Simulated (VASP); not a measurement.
Input of a VASP 6.6.1 run:

The input INCAR:

```
ALGO = Fast
EDIFF = 1E-5
EDIFFG = -0.03
ENCUT = 520
GGA = PE
IBRION = 2
ISIF = 3
ISMEAR = 0
ISYM = 0
KPAR = 2
LASPH = T
LCHARG = F
LREAL = Auto
LWAVE = F
NELM = 80
NSW = 110
PREC = Normal
SIGMA = 0.05
```

Contents of KPOINTS:

```
k-points
0
Gamma
  5 5 5
```

The input POSCAR:

```
AlB3P4
1.0
   -2.4970147500      2.4510105700      4.9304006200
    2.3367327800     -2.4963283200      4.8725669800
    2.4691362000      2.4684497800     -4.9531980600
Al B P
1 3 4
Direct
    0.9888192700      0.9687717500      0.9955339600
    0.4916812900      0.4631841400      0.9872847800
    0.7633926600      0.2915190200      0.5170665200
    0.2540222600      0.7425406500      0.4754538900
    0.1262095400      0.5718115000      0.9888165100
    0.5640903800      0.0854807400      0.9503977100
    0.8749978100      0.8724515300      0.4557536700
    0.4058068900      0.4298119000      0.5209757400
```

Potentials or basis: VASP PAW PBE potentials, release 64 (Al, B, P).

The run is started by

```bash
$ cat potpaw_PBE.64/Al/POTCAR potpaw_PBE.64/B/POTCAR potpaw_PBE.64/P/POTCAR > POTCAR
$ mpirun -np 2 vasp_std > vasp.out
```

**Question.** Estimate the relaxed volume.

**Answer.** 13.80 Å³/atom.

**Question.** Predict the space group after relaxing (to 0.05 Å).

**Answer.** I-42m (No. 121).

**Question.** Predict the relaxed cell.

**Answer.** a = 5.864 Å, b = 5.864 Å, c = 5.864 Å, α = 131.59°, β = 131.61°, γ = 70.86°.

Final structure:
```
Al B P
1.0
    -2.40394    2.40256    4.77805
     2.40474   -2.40364    4.77726
     2.40380    2.40393   -4.77835
Al B P
1 3 4
Direct
  0.99639 0.99075 0.98648
  0.49599 0.49065 0.98633
  0.74597 0.24057 0.48634
  0.24621 0.74078 0.48647
  0.13872 0.57870 0.98625
  0.58447 0.13348 0.98650
  0.85347 0.84800 0.43197
  0.40779 0.40264 0.54093
```

Run time: the PBE cell relaxation behind this (8 atoms in its input) took 9.6 min of wall time on 2 MPI ranks of AMD EPYC 7R13 (Zen 3). The host was shared, so the time is rough.

Follow-up:

There is a warning in the output of the VASP run above:

```
You have a (more or less) 'small supercell' and for smaller cells
it is recommended to use the reciprocal-space projection scheme!
The real-space optimization is not efficient for small cells and it
is also less accurate ...
Therefore, set LREAL=.FALSE. in the INCAR file.
```

LREAL = Auto evaluates the projectors on a real-space grid. That approximation is meant to save time in large cells, and LREAL = .FALSE. avoids its error.

The run was repeated with this line in the INCAR, all else as before:

```
LREAL = .FALSE.
```

The warning no longer appears.

|  | first run | second run |
| --- | --- | --- |
| relaxed volume per atom (Å³) | 13.80 | 13.80 |
| relaxed length of the first cell vector (Å) | 5.864 | 5.863 |
| relaxed length of the second cell vector (Å) | 5.864 | 5.864 |
| relaxed length of the third cell vector (Å) | 5.864 | 5.864 |

Here the values hardly move, which could only be known by checking.

Both runs used VASP 6.6.1, the later one in a build with local bug fixes. The second took 6.5 min on one core of an Intel Xeon 6975P-C, on a shared host.
